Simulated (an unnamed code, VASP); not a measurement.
**Cross-check of TiTe2 between VASP and the unnamed code**

Wanted: the spread between two codes on one cell, functional and k mesh. The cell is taken from a series of runs on this material, whose earlier steps may have relaxed, scaled, displaced or heated it; both programs get it as it stands.

Program: the unnamed code. Level of theory: plane waves, with VASP 6.6.1 beside it; PBE. Results are calculated unless marked as measured.

## Step 1: The starting structure

The cell holds 3 atoms: 1 Ti and 2 Te. Its edges and angles: a = 3.673 Å, b = 3.673 Å, c = 31.000 Å, α = 90.0°, β = 90.0°, γ = 120.0°. Vacuum lies along c.

Coordinates:

```cif
data_structure
_symmetry_space_group_name_H-M 'P 1'
_symmetry_Int_Tables_number 1
_cell_length_a 3.6729
_cell_length_b 3.6729
_cell_length_c 31.0000
_cell_angle_alpha 90.000
_cell_angle_beta 90.000
_cell_angle_gamma 120.000
_cell_volume 362.17
loop_
_atom_site_label
_atom_site_type_symbol
_atom_site_fract_x
_atom_site_fract_y
_atom_site_fract_z
_atom_site_occupancy
Ti1 Ti 0.33333 0.66667 0.32258 1
Te2 Te 0.66667 0.33333 0.38094 1
Te3 Te 0.66667 0.33333 0.26422 1
```

## Step 2: VASP: zone-centre phonons, PBE

Second derivatives magnify differences that forces hide, and they need a tight electronic threshold.

Lines of VASP's logs that name or quote its potential files are left out.

The input, INCAR:

```
SYSTEM = TiTe2
PREC = Accurate
ENCUT = 500
EDIFF = 1E-08
NELM = 120
ISMEAR = 0
SIGMA = 0.01
LREAL = .FALSE.
ALGO = Normal
GGA = PE
NBANDS = 18
LASPH = .TRUE.
LORBIT = 11
LWAVE = .FALSE.
LCHARG = .FALSE.
ISIF = 2
LDIPOL = .TRUE.
IDIPOL = 3
DIPOL = 0.5 0.5 0.323
LVHAR = .TRUE.
IBRION = 8
GGA_COMPAT = .FALSE.
NELMDL = -8
KPAR = 2
```

The input, POSCAR:

```
TiTe2
1.0
    3.6729112144      0.0000000000      0.0000000000
   -1.8364556072      3.1808344176      0.0000000000
    0.0000000000      0.0000000000     31.0000000000
Ti Te
1 2
Direct
    0.3333333333      0.6666666667      0.3225806452
    0.6666666666      0.3333333334      0.3809431971
    0.6666666666      0.3333333334      0.2642180933
```

The input, KPOINTS:

```
Automatic mesh
0
Gamma
12 12 1
0 0 0
```

PAW data sets: Ti_sv and Te (PBE family, release 64).

On the command line:

```sh
$ mpirun -np 2 vasp_std
```

Numbers of over 12 decimals in the logs are rounded to 6 here.

Log:

```text
[banner, memory and clock lines left out]
running    2 mpi-ranks, on    1 nodes
 distrk:  each k-point on    1 cores,    2 groups
 distr:  one band on    1 cores,    1 groups

 POSCAR found type information on POSCAR TiTe
 POSCAR found :  2 types and       3 ions
 LDA part: xc-table for (Slater+PW92), standard interpolation
 POSCAR, INCAR and KPOINTS ok, starting setup
 FFT: planning ... GRIDC
 FFT: planning ... GRID_SOFT
 FFT: planning ... GRID
 WAVECAR not read
 entering main loop
       N       E                     dE             d eps       ncg     rms          rms(c)
DAV:   1     0.146406831972E+03    0.14641E+03   -0.98471E+03   836   0.930E+02
DAV:   2     0.139626327911E+01   -0.14501E+03   -0.14264E+03   910   0.223E+02
DAV:   3    -0.168990581383E+02   -0.18295E+02   -0.18198E+02  1282   0.705E+01
DAV:   4    -0.179458023014E+02   -0.10467E+01   -0.10427E+01   970   0.165E+01
DAV:   5    -0.180481455291E+02   -0.10234E+00   -0.10225E+00  1042   0.393E+00
DAV:   6    -0.180493008152E+02   -0.11553E-02   -0.11552E-02   934   0.525E-01
DAV:   7    -0.180493283621E+02   -0.27547E-04   -0.27547E-04  1060   0.796E-02
DAV:   8    -0.180493286505E+02   -0.28839E-06   -0.28838E-06   944   0.829E-03    0.121E+01
DAV:   9    -0.184708549320E+02   -0.42153E+00   -0.38268E+01   794   0.391E+01    0.162E+01
DAV:  10    -0.164140729551E+02    0.20568E+01   -0.46741E+01   876   0.382E+01    0.653E+00
DAV:  11    -0.159519858011E+02    0.46209E+00   -0.14982E+00   792   0.862E+00    0.283E+00
DAV:  12    -0.158687301999E+02    0.83256E-01   -0.93146E-01   946   0.638E+00    0.144E+00
DAV:  13    -0.158647207930E+02    0.40094E-02   -0.20534E-01   782   0.364E+00    0.847E-01
DAV:  14    -0.158588185555E+02    0.59022E-02   -0.48976E-02   748   0.172E+00    0.221E-01
[...]
DAV:  26    -0.158586854905E+02   -0.97192E-06   -0.19695E-08   656   0.712E-04    0.621E-04
DAV:  27    -0.158586878999E+02   -0.24093E-05   -0.92843E-08   674   0.149E-03    0.721E-04
DAV:  28    -0.158586884669E+02   -0.56699E-06   -0.51983E-09   612   0.388E-04    0.647E-04
DAV:  29    -0.158586888876E+02   -0.42073E-06   -0.37609E-09   638   0.334E-04    0.169E-04
DAV:  30    -0.158586890494E+02   -0.16176E-06   -0.25362E-09   600   0.354E-04    0.104E-04
DAV:  31    -0.158586890973E+02   -0.47919E-07    0.44092E-10   500   0.123E-04    0.631E-05
DAV:  32    -0.158586891093E+02   -0.12055E-07    0.71262E-10   398   0.496E-05    0.289E-05
DAV:  33    -0.158586891143E+02   -0.49436E-08    0.79261E-10   388   0.334E-05
   1 F= -.15858689E+02 E0= -.15858564E+02  d E =-.249965E-03
 Linear response reoptimize wavefunctions to high precision
DAV:   1    -0.158586891167E+02   -0.24461E-08    0.80623E-10   494   0.187E-05
DAV:   2    -0.158586891167E+02    0.34561E-10    0.81159E-10   396   0.756E-06
 Linear response DOF=           4
 Linear response progress:
  Degree of freedom:   1/  4
       N       E                     dE             d eps       ncg     rms          rms(c)
RMM:   1    -0.738923031713E+00   -0.73892E+00    0.86858E+00  2700   0.131E+02
RMM:   2    -0.701818412469E+00    0.37105E-01   -0.36162E-01  4400   0.469E+00    0.229E-01
RMM:   3    -0.699191479192E+00    0.26269E-02   -0.21828E-02  5037   0.979E-01    0.122E-01
RMM:   4    -0.699743115032E+00   -0.55164E-03   -0.16187E-02  5594   0.478E-01    0.417E-02
RMM:   5    -0.701330060751E+00   -0.15869E-02   -0.91510E-04  5806   0.155E-01    0.148E-02
RMM:   6    -0.701781453072E+00   -0.45139E-03   -0.29370E-04  5918   0.664E-02    0.327E-03
RMM:   7    -0.701786612200E+00   -0.51591E-05   -0.41028E-05  5999   0.280E-02    0.365E-03
RMM:   8    -0.701800802261E+00   -0.14190E-04   -0.26970E-05  5909   0.142E-02    0.135E-03
RMM:   9    -0.701841480407E+00   -0.40678E-04   -0.15297E-05  6487   0.693E-03    0.315E-04
RMM:  10    -0.701847326068E+00   -0.58457E-05   -0.10365E-05  6576   0.350E-03    0.155E-04
RMM:  11    -0.701852247764E+00   -0.49217E-05   -0.69810E-06  6350   0.212E-03    0.561E-05
RMM:  12    -0.701854422707E+00   -0.21749E-05   -0.68248E-06  6490   0.137E-03    0.336E-05
RMM:  13    -0.701854935108E+00   -0.51240E-06   -0.56161E-06  6326   0.985E-04    0.179E-05
RMM:  14    -0.701855769311E+00   -0.83420E-06   -0.50037E-06  6286   0.759E-04    0.531E-06
RMM:  15    -0.701855849082E+00   -0.79771E-07   -0.44501E-06  6859   0.610E-04    0.678E-06
RMM:  16    -0.701855798293E+00    0.50788E-07   -0.39468E-06  6250   0.520E-04    0.163E-05
RMM:  17    -0.701855881574E+00   -0.83281E-07   -0.35704E-06  5999   0.460E-04    0.158E-05
RMM:  18    -0.701855995316E+00   -0.11374E-06   -0.32132E-06  6037   0.413E-04    0.158E-05
RMM:  19    -0.701856034353E+00   -0.39038E-07   -0.29025E-06  6138   0.373E-04    0.192E-05
RMM:  20    -0.701856140300E+00   -0.10595E-06   -0.26209E-06  5605   0.342E-04    0.208E-05
RMM:  21    -0.701856168051E+00   -0.27751E-07   -0.23789E-06  5217   0.316E-04    0.253E-05
RMM:  22    -0.701856193501E+00   -0.25450E-07   -0.21644E-06  5334   0.292E-04    0.291E-05
RMM:  23    -0.701856241216E+00   -0.47715E-07   -0.19691E-06  4606   0.272E-04    0.303E-05
RMM:  24    -0.701856328159E+00   -0.86943E-07   -0.17941E-06  6823   0.260E-04    0.265E-05
 first order change of Fermi-energy  -0.36778E-03
 force on displaced ion       1 direction 1 :   2.356  -0.001   0.000
 Linear response progress:
  Degree of freedom:   2/  4
       N       E                     dE             d eps       ncg     rms          rms(c)
RMM:   1    -0.761805223795E+00   -0.76181E+00    0.19557E+01   746   0.139E+02
RMM:   2    -0.749477954849E+00    0.12327E-01   -0.42483E-01  1141   0.419E+00    0.494E-01
RMM:   3    -0.727268793539E+00    0.22209E-01   -0.83730E-02  1167   0.125E+00    0.396E-01
RMM:   4    -0.715958097163E+00    0.11311E-01   -0.19155E-02  1178   0.550E-01    0.116E-01
RMM:   5    -0.716137835264E+00   -0.17974E-03   -0.14737E-03  1233   0.198E-01    0.584E-02
RMM:   6    -0.716358312279E+00   -0.22048E-03   -0.56525E-04  1373   0.975E-02    0.447E-02
RMM:   7    -0.716887674663E+00   -0.52936E-03   -0.15062E-04  1327   0.533E-02    0.102E-02
RMM:   8    -0.716925124158E+00   -0.37449E-04   -0.61652E-05  1456   0.229E-02    0.483E-03
RMM:   9    -0.717019243555E+00   -0.94119E-04   -0.27276E-05  1407   0.159E-02    0.430E-03
RMM:  10    -0.717076957838E+00   -0.57714E-04   -0.60862E-06  1412   0.118E-02    0.216E-03
RMM:  11    -0.717089574963E+00   -0.12617E-04   -0.16950E-05  1463   0.698E-03    0.150E-03
RMM:  12    -0.717155851626E+00   -0.66277E-04   -0.15440E-05  1385   0.711E-03    0.667E-04
RMM:  13    -0.717164361517E+00   -0.85099E-05   -0.12795E-06  1473   0.425E-03    0.348E-04
RMM:  14    -0.717164601090E+00   -0.23957E-06   -0.50469E-06  1411   0.348E-03    0.272E-04
[...]
RMM:  31    -0.717154297675E+00   -0.39733E-08   -0.61576E-07   688   0.308E-04    0.450E-05
RMM:  32    -0.717154301736E+00   -0.40615E-08   -0.57946E-07   636   0.284E-04    0.522E-05
RMM:  33    -0.717154304170E+00   -0.24344E-08   -0.56087E-07   564   0.263E-04    0.589E-05
RMM:  34    -0.717154306922E+00   -0.27515E-08   -0.53423E-07   558   0.245E-04    0.645E-05
RMM:  35    -0.717154308798E+00   -0.18756E-08   -0.51508E-07   527   0.229E-04    0.697E-05
RMM:  36    -0.717154310734E+00   -0.19360E-08   -0.49681E-07   522   0.215E-04    0.740E-05
RMM:  37    -0.717154312589E+00   -0.18551E-08   -0.48230E-07   531   0.202E-04    0.780E-05
RMM:  38    -0.717154314417E+00   -0.18278E-08   -0.46901E-07   475   0.191E-04    0.811E-05
 first order change of Fermi-energy  -0.48807E-01
 force on displaced ion       1 direction 3 :   0.000  -0.000 -26.634
 Linear response progress:
  Degree of freedom:   3/  4
       N       E                     dE             d eps       ncg     rms          rms(c)
RMM:   1    -0.412166648430E-01   -0.41217E-01    0.12951E-02  6420   0.103E+00
RMM:   2    -0.402879936822E-01    0.92867E-03   -0.34642E-03  5480   0.321E-01    0.108E-01
RMM:   3    -0.406178718840E-01   -0.32988E-03   -0.78511E-04  6094   0.132E-01    0.579E-02
RMM:   4    -0.407986358207E-01   -0.18076E-03   -0.18273E-04  6598   0.552E-02    0.362E-02
RMM:   5    -0.410541997071E-01   -0.25556E-03   -0.64644E-05  5841   0.376E-02    0.500E-03
RMM:   6    -0.410558864889E-01   -0.16868E-05   -0.17275E-05  6685   0.155E-02    0.262E-03
RMM:   7    -0.410567876598E-01   -0.90117E-06   -0.45751E-06  6716   0.708E-03    0.133E-03
RMM:   8    -0.410567241659E-01    0.63494E-07   -0.37189E-07  6548   0.364E-03    0.993E-04
RMM:   9    -0.410562337840E-01    0.49038E-06   -0.16499E-06  6655   0.194E-03    0.288E-04
RMM:  10    -0.410561115997E-01    0.12218E-06    0.29680E-07  7078   0.972E-04    0.127E-04
RMM:  11    -0.410561876540E-01   -0.76054E-07    0.13996E-08  7184   0.446E-04    0.538E-05
RMM:  12    -0.410562320782E-01   -0.44424E-07    0.13381E-07  7209   0.235E-04    0.191E-05
RMM:  13    -0.410562230376E-01    0.90406E-08    0.17925E-08  7177   0.125E-04    0.686E-06
 first order change of Fermi-energy   0.11405E-03
 force on displaced ion       2 direction 1 :   0.113   0.000   0.001
 Linear response progress:
  Degree of freedom:   4/  4
       N       E                     dE             d eps       ncg     rms          rms(c)
RMM:   1    -0.113680384447E+00   -0.11368E+00   -0.86001E-02  1467   0.228E+00
RMM:   2    -0.821160807630E-01    0.31564E-01   -0.19091E-02  1443   0.570E-01    0.278E-01
RMM:   3    -0.786468659906E-01    0.34692E-02   -0.18889E-02  1420   0.484E-01    0.218E-01
RMM:   4    -0.757850716082E-01    0.28618E-02   -0.24570E-03  1307   0.288E-01    0.846E-02
RMM:   5    -0.757862407915E-01   -0.11692E-05   -0.55635E-04  1336   0.169E-01    0.744E-02
RMM:   6    -0.758310945510E-01   -0.44854E-04   -0.17928E-04  1384   0.942E-02    0.386E-02
RMM:   7    -0.759833785773E-01   -0.15228E-03   -0.71301E-05  1618   0.457E-02    0.133E-02
RMM:   8    -0.760615875901E-01   -0.78209E-04   -0.16214E-05  1698   0.215E-02    0.730E-03
RMM:   9    -0.761239369839E-01   -0.62349E-04   -0.87130E-06  1559   0.114E-02    0.222E-03
RMM:  10    -0.761405190181E-01   -0.16582E-04   -0.19341E-06  1698   0.547E-03    0.146E-03
RMM:  11    -0.761814856066E-01   -0.40967E-04   -0.46451E-06  1454   0.403E-03    0.795E-04
RMM:  12    -0.761901396189E-01   -0.86540E-05   -0.35414E-06  1562   0.195E-03    0.500E-04
RMM:  13    -0.761990026668E-01   -0.88630E-05   -0.18188E-06  1516   0.167E-03    0.169E-04
RMM:  14    -0.762005820039E-01   -0.15793E-05   -0.19220E-06  1613   0.824E-04    0.219E-04
RMM:  15    -0.762008279556E-01   -0.24595E-06   -0.12161E-06  1569   0.572E-04    0.936E-05
RMM:  16    -0.762002252604E-01    0.60270E-06   -0.11831E-06  1622   0.415E-04    0.490E-05
RMM:  17    -0.761990261033E-01    0.11992E-05   -0.60537E-07  1618   0.256E-04    0.304E-05
RMM:  18    -0.761981590495E-01    0.86705E-06   -0.39945E-07  1624   0.162E-04    0.166E-05
RMM:  19    -0.761976995569E-01    0.45949E-06   -0.27307E-07  1656   0.905E-05    0.761E-06
RMM:  20    -0.761975702402E-01    0.12932E-06   -0.18181E-07  1692   0.519E-05    0.547E-06
RMM:  21    -0.761975225556E-01    0.47685E-07   -0.81707E-08  1711   0.282E-05    0.354E-06
RMM:  22    -0.761975296058E-01   -0.70502E-08   -0.64922E-08  1709   0.150E-05    0.288E-06
 first order change of Fermi-energy   0.54351E+00
 force on displaced ion       2 direction 3 :  -0.000   0.000  -3.159
 Linear response finished
```

Parts of OUTCAR (step 2):

```text
ion  position               nearest neighbor table
   1  0.333  0.667  0.323-   3 2.79   2 2.79   3 2.79   2 2.79   3 2.79   2 2.79
   2  0.667  0.333  0.381-   1 2.79   1 2.79   1 2.79   3 3.62
   3  0.667  0.333  0.264-   1 2.79   1 2.79   1 2.79   2 3.62

  LATTYP: Found a hexagonal cell.
 ALAT       =     3.6729112144
 C/A-ratio  =     8.4401713492

 Subroutine GETGRP returns: Found 12 space group operations
 (whereof  6 operations were pure point group operations)

The static configuration has the point symmetry C_3v.
 The point group associated with its full space group is D_3h.

 Found     19 irreducible k-points:

   k-points           NKPTS =     19   k-points in BZ     NKDIM =     19   number of bands    NBANDS=     18

   dimension x,y,z NGX =    28 NGY =   28 NGZ =  240
   dimension x,y,z NGXF=    56 NGYF=   56 NGZF=  480

   ENCUT  =  500.0 eV  36.75 Ry    6.06 a.u.   6.70  6.70 56.52*2*pi/ulx,y,z

   NELECT =      24.0000    total number of electrons

 k-points in reciprocal lattice and weights: Automatic mesh
   0.00000000  0.00000000  0.00000000       0.007
   0.08333333  0.00000000  0.00000000       0.042
   0.16666667  0.00000000  0.00000000       0.042
   0.25000000  0.00000000  0.00000000       0.042
   0.33333333  0.00000000  0.00000000       0.042
   0.41666667  0.00000000  0.00000000       0.042
   0.50000000  0.00000000  0.00000000       0.021
   0.08333333  0.08333333  0.00000000       0.042
   0.16666667  0.08333333  0.00000000       0.083
[...]
0.33333333  0.25000000  0.00000000       0.083
   0.33333333  0.33333333  0.00000000       0.014

 dipolmoment           0.000000      0.000000     -0.000000 electrons x Angstroem

 average (electrostatic) potential at core
       1 -83.7240       2 -96.3031       3 -96.3031

  Total        1.1010290      1.1010290      0.0402440      0.0000000      0.0000000      0.0000000
  in kB        4.8707535      4.8707535      0.1780324      0.0000000      0.0000000      0.0000000
  external PRESSURE =       3.3065131 kB  Pullay stress =       0.0000000 kB

  energy-cutoff  :      500.00
  volume of cell :      362.17
      direct lattice vectors                 reciprocal lattice vectors
     3.672911214  0.000000000  0.000000000     0.272263592  0.157191458  0.000000000
    -1.836455607  3.180834418  0.000000000     0.000000000  0.314382916  0.000000000
     0.000000000  0.000000000 31.000000000     0.000000000  0.000000000  0.032258065

 POSITION                                       TOTAL-FORCE (eV/Angst)
 -----------------------------------------------------------------------------------
     -0.00000      2.12056     10.00000         0.000000      0.000000      0.000000
      1.83646      1.06028     11.80924        -0.000000     -0.000000      0.014661
      1.83646      1.06028      8.19076         0.000000     -0.000000     -0.014661
 -----------------------------------------------------------------------------------
    total drift:                                0.000001     -0.000001     -0.000051

 Eigenvectors and eigenvalues of the dynamical matrix
 ----------------------------------------------------

   1 f  =   11.818558 THz    74.258188 2PiTHz  394.224648 cm-1    48.877605 meV
             X         Y         Z           dx          dy          dz
     -0.000000  2.120556 10.000000    -0.000000    0.000000    0.987396
      1.836456  1.060278 11.809239     0.000000   -0.000000   -0.111914
      1.836456  1.060278  8.190761    -0.000000    0.000000   -0.111914

   2 f  =    4.179477 THz    26.260428 2PiTHz  139.412345 cm-1    17.284920 meV
             X         Y         Z           dx          dy          dz
     -0.000000  2.120556 10.000000    -0.000000    0.000000   -0.000000
      1.836456  1.060278 11.809239     0.000000   -0.000000   -0.707107
      1.836456  1.060278  8.190761    -0.000000    0.000000    0.707107

   3 f  =    1.817305 THz    11.418463 2PiTHz   60.618763 cm-1     7.515765 meV
             X         Y         Z           dx          dy          dz
     -0.000000  2.120556 10.000000     0.000000    0.000000   -0.000000
      1.836456  1.060278 11.809239    -0.000011    0.707107   -0.000000
      1.836456  1.060278  8.190761     0.000011   -0.707107    0.000000

   4 f  =    1.817305 THz    11.418463 2PiTHz   60.618763 cm-1     7.515765 meV
             X         Y         Z           dx          dy          dz
     -0.000000  2.120556 10.000000     0.000000    0.000000    0.000000
      1.836456  1.060278 11.809239     0.707107    0.000011   -0.000000
      1.836456  1.060278  8.190761    -0.707107   -0.000011   -0.000000

   5 f  =    0.427243 THz     2.684447 2PiTHz   14.251292 cm-1     1.766934 meV
             X         Y         Z           dx          dy          dz
     -0.000000  2.120556 10.000000     0.000009   -0.492845    0.000000
      1.836456  1.060278 11.809239     0.000011   -0.615266   -0.000000
      1.836456  1.060278  8.190761     0.000011   -0.615266    0.000000

   6 f  =    0.427243 THz     2.684447 2PiTHz   14.251292 cm-1     1.766934 meV
             X         Y         Z           dx          dy          dz
     -0.000000  2.120556 10.000000    -0.492845   -0.000009    0.000000
      1.836456  1.060278 11.809239    -0.615266   -0.000011   -0.000000
      1.836456  1.060278  8.190761    -0.615266   -0.000011   -0.000000

   7 f/i=    3.015430 THz    18.946504 2PiTHz  100.583908 cm-1    12.470810 meV
             X         Y         Z           dx          dy          dz
     -0.000000  2.120556 10.000000     0.000000   -0.000000   -0.158270
      1.836456  1.060278 11.809239    -0.000000    0.000000   -0.698194
      1.836456  1.060278  8.190761     0.000000   -0.000000   -0.698194

   8 f/i=    3.992535 THz    25.085840 2PiTHz  133.176648 cm-1    16.511792 meV
             X         Y         Z           dx          dy          dz
     -0.000000  2.120556 10.000000    -0.870117    0.000001   -0.000000
      1.836456  1.060278 11.809239     0.348494   -0.000000   -0.000000
      1.836456  1.060278  8.190761     0.348494   -0.000000   -0.000000

   9 f/i=    3.992535 THz    25.085840 2PiTHz  133.176648 cm-1    16.511792 meV
             X         Y         Z           dx          dy          dz
     -0.000000  2.120556 10.000000    -0.000001   -0.870117    0.000000
      1.836456  1.060278 11.809239     0.000000    0.348494    0.000000
      1.836456  1.060278  8.190761     0.000000    0.348494   -0.000000

 ELASTIC MODULI CONTR FROM IONIC RELAXATION (kBar)
 Direction    XX          YY          ZZ          XY          YZ          ZX
 --------------------------------------------------------------------------------
 XX        -104.3913    -29.1227   -131.3260      0.0000      0.0000     -0.0000
 YY         -29.1227   -104.3913   -131.3260     -0.0000     -0.0000      0.0000
 ZZ        -131.3260   -131.3260   -258.3476      0.0000     -0.0000     -0.0000
 XY           0.0000     -0.0000      0.0000    -37.6343     -0.0000      0.0000
 YZ           0.0000     -0.0000     -0.0000     -0.0000    -46.3561      0.0000
 ZX          -0.0000      0.0000     -0.0000     -0.0000      0.0000    -30.9922
 --------------------------------------------------------------------------------

 vacuum level on the upper side and lower side of the slab         2.592         2.592
```

This run has no spin polarisation, so a moment on Ti, if there is one, isn't seen. Energies printed during the response cycles are not total energies of the cell.

## Correction: the dipole correction in a response run

The input of VASP's phonon run in step 2 combines linear response (IBRION = 8) with the dipole correction (LDIPOL). VASP doesn't warn of that, but in this version the combination can spoil the modes that move atoms along the normal.

The rerun leaves the dipole correction out. Changes to INCAR:

```diff
-LDIPOL = .TRUE.
-IDIPOL = 3
-DIPOL = 0.5 0.5 0.323
-LVHAR = .TRUE.
-KPAR = 2
+KPAR = 8
```

KPAR shares the k points among the ranks. Before and after:

| run | LDIPOL |
| --- | --- |
| first run | on |
| rerun | off |
| finite displacements | on |

The modes in cm⁻¹, with imaginary ones negative and each column sorted, so that a row need not be the same vibration throughout:

| no. | first run | rerun | finite displacements |
| --- | --- | --- | --- |
| 1 | -133.2 | -133.3 | -31.8 |
| 2 | -133.2 | -133.3 | -31.8 |
| 3 | -100.6 | 0.0 | 0.0 |
| 4 | 14.3 | 14.2 | 60.6 |
| 5 | 14.3 | 14.2 | 60.6 |
| 6 | 60.6 | 60.6 | 89.7 |
| 7 | 60.6 | 60.6 | 89.7 |
| 8 | 139.4 | 139.4 | 140.6 |
| 9 | 394.2 | 266.1 | 265.4 |

Finite displacements (IBRION = 6) are an independent check, and do work with the dipole correction. Row by row, the rerun and that check differ most at no. 1 (-133.3 against -31.8 cm⁻¹), no. 2 (-133.3 against -31.8 cm⁻¹) and no. 4 (14.2 against 60.6 cm⁻¹). Where the two methods differ, the frequency stays in doubt. The first run was on 2 MPI ranks of Intel Xeon Platinum 8259CL at 2.50GHz (Skylake/Cascade Lake), shared host. The new runs used another build of VASP 6.6.1, on 8 MPI ranks of AMD EPYC (Zen 4) in a virtual machine, shared host.

Row by row, the first run and the rerun differ most at no. 3 (-100.6 against 0.0 cm⁻¹) and no. 9 (394.2 against 266.1 cm⁻¹). These values supersede the first ones. Other numbers and conclusions above still rest on the first settings, and may be off too.

(Continued in part 2 of 2.)

[Lines on the potential files, build, host, timing and source positions are cut from VASP's logs without a mark.]

[Logs are printed without paths, hosts, clocks, repeated set-up lines and the standing remarks that a program may print on its own settings, such as how far it seeks lower states.]

[Hosts, paths, dates, database ids (printed as entryN), source tags and the programs' standing remarks are cut or masked in the printed files.]

[VASP runs that did not converge can be left out without a line of their own.]
